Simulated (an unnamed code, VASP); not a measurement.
## One calculation of Si, two programs

File INCAR:

```
SYSTEM = Si
PREC     = Accurate       ! precision mode
ENCUT    = 500            ! plane-wave cutoff, eV
EDIFF    = 1E-7           ! SCF threshold, eV
ISMEAR   = 0              ! smearing method
SIGMA    = 0.1            ! smearing width, eV
LREAL    = .False.        ! projectors in reciprocal space
LASPH    = .True.         ! aspherical terms in the spheres
NELM     = 120            ! most SCF steps
ALGO     = Normal         ! electronic algorithm
ISIF     = 3              ! what is computed and relaxed
LWAVE    = .False.        ! write WAVECAR
LCHARG   = .False.        ! write CHGCAR
GGA      = PE             ! functional
IBRION   = 2              ! ionic algorithm
NSW      = 80             ! ionic steps
EDIFFG   = -0.015         ! ionic threshold
GGA_COMPAT= .False.      
NELMIN   = 4
```

Contents of KPOINTS:

```
regular mesh
0
Gamma
  12 12 8
  0 0 0
```

POSCAR

```
Si
1.0
    2.2131439266     -3.8332777254      0.0000000000
   -4.4262878533      0.0000000000      0.0000000000
    0.0000000000      0.0000000000     -5.2178359546
Si
6
Direct
    0.0000000000      1.0000000000      0.5000000000
    0.0000000000      1.0000000000      0.0000000000
    0.3333333333      0.6666666667      0.2500000000
    0.3333333333      0.6666666667      0.7500000000
    0.6666666667      0.3333333333      0.2500000000
    0.6666666667      0.3333333333      0.7500000000
```

Input for the unnamed code:

```yaml
crystal:
  lattice:
    - [2.2131439266, -3.8332777254, 0.0]
    - [-4.4262878533, 0.0, 0.0]
    - [0.0, 0.0, -5.2178359546]
  atoms:
    - { symbol: Si, position: [0.0, 1.0, 0.5] }
    - { symbol: Si, position: [0.0, 1.0, 0.0] }
    - { symbol: Si, position: [0.3333333333, 0.6666666667, 0.25] }
    - { symbol: Si, position: [0.3333333333, 0.6666666667, 0.75] }
    - { symbol: Si, position: [0.6666666667, 0.3333333333, 0.25] }
    - { symbol: Si, position: [0.6666666667, 0.3333333333, 0.75] }
basis:
  ecutwfc: 420
kpoints:
  mp_grid: { grid: [12, 12, 8] }
hamiltonian:
  xc: pbe
scf:
  occupations: { method: gaussian, width: 0.1 }
output:
  forces: true
  stress: true
  eigenvalues: true
relax:
  adjacent_minimum: "off"
  f_tol: 0.015
  max_steps: 60
  cell: { stress_tol: 0.15 }
```

Alike in both runs: task relaxation of cell and atoms; functional PBE; k mesh 12 × 12 × 8; occupations gaussian, width 0.1 eV; no spin polarisation.

|  | VASP | unnamed code |
| --- | --- | --- |
| version | VASP 6.6.1 | unnamed code |
| potentials or method | VASP PAW PBE potentials, release 64 (Si) | scalar-relativistic, plane waves, PAW |
| plane-wave cutoff (eV) | 500 | 420 |
| valence electrons in the cell | 24 | 24 |

```csv
,VASP,unnamed code,unnamed code less VASP
"gap on the k mesh at the Fermi level, each at its own relaxed structure (eV)",none,none,-
relaxed volume (Å³/atom),14.76,14.76,0.000
relaxed length of the cell vector where the two differ most in proportion (Å),4.426,4.426,0.0000
```

A gap of «none» marks a metal or a gap that the smearing closes.

Noted on VASP's run: the relaxation stopped at its first step, so nothing moved; too few bands were computed for a metal, which may touch its energy and stress.

How long it took:

|  | unnamed code | VASP |
| --- | --- | --- |
| wall time | 9.5 s | not given |
| run on | 1 thread | 1 core |
| processor | Intel Xeon 6975P-C (Granite Rapids) | Intel Xeon 8259CL |
| launch command | `dft run input.yaml --threads 1 --pin off --max-ram 2560MiB --backend cpu --events-out ev --progress --plain --runs-dir out` | `mpirun -np 1 vasp_std > vasp.out` |

Each run was timed once on a host shared with other jobs, which can slow it. The unnamed code's time covers its whole relaxation, of 2 steps. The unnamed code was a development build.

Refining the calculation:

There is a warning in the output of the VASP run above:

```
Your highest band is occupied at some k-points! Unless you are
performing a calculation for an insulator or semiconductor, without
unoccupied bands, you have included TOO FEW BANDS!! Please increase
the parameter NBANDS in file INCAR to ensure that the highest band
is unoccupied at all k-points. It is always recommended to include
a few unoccupied bands to accelerate the convergence of
molecular-dynamics runs (even for insulators or semiconductors),
since the presence of unoccupied bands improves wavefunction
prediction and helps to suppress 'band-crossings'.
```

With 16 bands the highest one wasn't always empty. A run without an empty band can't tell whether further states should be occupied, and if they should, its results are off.

So the calculation was run again with this line in the INCAR, all else as before:

```
NBANDS = 23
```

The warning no longer appears.

|  | first run | second run |
| --- | --- | --- |
| relaxed volume per atom (Å³) | 14.76 | 14.76 |
| relaxed length of the first cell vector (Å) | 4.426 | 4.426 |

Neither relaxation moved away from the input cell, so their agreement says little.

Both runs used VASP 6.6.1, the later one in a build with local bug fixes.
